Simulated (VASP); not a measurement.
Wanted: the native input for a VASP 6.6.1 run.

- Task: single point
- Functional: PBE
- Potentials or basis: VASP PAW PBE potentials, release 64 (Mg_sv)
- Cutoff: 600 eV
- k mesh: 14 × 14 × 13
- Occupations: fermi-dirac, width 0.1 eV
- Spin: no spin polarisation
- Dipole correction: no
- Further INCAR settings: ALGO = Normal; EDIFF = 1e-06; NBANDS = 11

The structure of Mg lies in POSCAR:

```
Mg
1.0
    2.4013257785      0.0000000000      0.0000000000
   -1.2006628893      2.0796091269      0.0000000000
    0.0000000000      0.0000000000      2.2117096066
Mg
1
Direct
    0.0000000000      0.0000000000      0.0000000000
```

One way to write it, as run:

INCAR

```
ALGO = Normal
EDIFF = 1E-6
ENCUT = 600
GGA = PE
GGA_COMPAT = F
ISIF = 2
ISMEAR = -1
LASPH = T
LCHARG = F
LREAL = F
LWAVE = F
NBANDS = 11
NELM = 120
PREC = Accurate
SIGMA = 0.1
```

KPOINTS

```
k-points
0
Gamma
  14 14 13
```

Potentials or basis: VASP PAW PBE potentials, release 64 (Mg_sv).

The run is started by

```console
$ cat potpaw_PBE.64/Mg_sv/POTCAR > POTCAR
$ mpirun -np 1 vasp_std > vasp.out
```

It gave:

```json
{"Pressure": "108.2 GPa", "Band gap on the k mesh": "zero (band 5 reaches 11.10 eV, above the bottom of band 6 at 5.71 eV)"}
```

Caveat: the cutoff is under 1.25 times the usual one of these potentials, so pressure, stress and relaxed cells hold a basis-set (Pulay) error.

Wall time 17 s on 1 thread of AMD EPYC 9R45 (Zen 5) (shared host), peak memory 0.1 GiB.

A closer look at the VASP input:

A setting needs another look in the VASP run above. ENCUT = 600 eV leaves little margin over the default cutoff (ENMAX) of the Mg_sv potential. An incomplete basis shows most in the stress, where it acts as a false pressure (Pulay stress), and so also in a relaxed cell. The usual choice for stresses is about 1.3 times the largest ENMAX.

So the calculation was run again with this line in the INCAR, all else as before:

```
ENCUT = 650
```

|  | first run | second run |
| --- | --- | --- |
| pressure (GPa) | 108.24 | 107.38 |

With the change the pressure falls by 0.86 GPa. As far as this setting goes, the second run's values are the better ones. The other settings and the input cell are as before, and weren't tested.

Both runs used VASP 6.6.1, the later one in a build with local bug fixes that don't change this comparison. The second took 7.7 s on one core of an Intel Xeon 6975P-C, on a shared host.
